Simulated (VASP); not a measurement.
Computed results, one entry a study.

### The (0 0 1) face of HfSiSe: relaxation and electronic structure

The cell holds 10 atoms: 4 Hf, 4 Se and 2 Si. Cell: a = 3.630 Å, b = 3.630 Å, c = 27.330 Å, α = 90.0°, β = 90.0°, γ = 90.0°. It derives from HfSiSe. Vacuum lies along c.

```
method                                           : PBE; plane waves and PAW (Hf, Se, Si) (and 1 further level or step)
program                                          : VASP 6.6.1
settings of one run                              : PAW datasets (Hf, Se, Si), PAW release PBE 64, 4×4×1 k-mesh, ENCUT 300 eV, ISMEAR 0, SIGMA 0.05 eV
notes                                            : Values taken over the cell’s volume include its vacuum. Spin-orbit coupling is left out, which matters for the heavy elements here. The cell in the plane was kept as given and was not relaxed here.
work function of the clean slab                  : 3.77 eV
polarisability per area of the slab or monolayer : 1.32 Å
```

The work function is 3.77 eV at the upper face and 4.23 eV at the lower, which was held as cut. The slab's composition differs from the bulk's (HfSiSe).

Measured cost of this study's runs, whether or not they are used above (VASP, PBE, Hf2SiSe2, 10 atoms, k-mesh 4×4×1, cutoff 300 eV), all on 2 MPI ranks of Intel Xeon 6975P-C (Granite Rapids), shared host:

| run | runs | wall time |
| --- | --- | --- |
| relaxation of atoms | 1 | 44 s |
| SCF and DOS | 1 | 28 s |
| SCF or partial density | 5 | 1.8 to 24 s each |

Unfinished runs aren't counted, among them the first leg of a relaxation that had to be continued: 3.8 min for Hf2SiSe2.

[Lines on the potential files, build, host, timing and source positions are cut from VASP's logs without a mark.]

[Logs are printed without paths, hosts, clocks, repeated set-up lines and the standing remarks that a program may print on its own settings, such as how far it seeks lower states.]

[Hosts, paths, dates, database ids (printed as entryN), source tags and the programs' standing remarks are cut or masked in the printed files.]

[Runs that stopped without an error message from VASP are left out.]

[In band tables of VASP the shares of atoms and orbitals are scaled to a sum of 1 inside the atoms' spheres.]
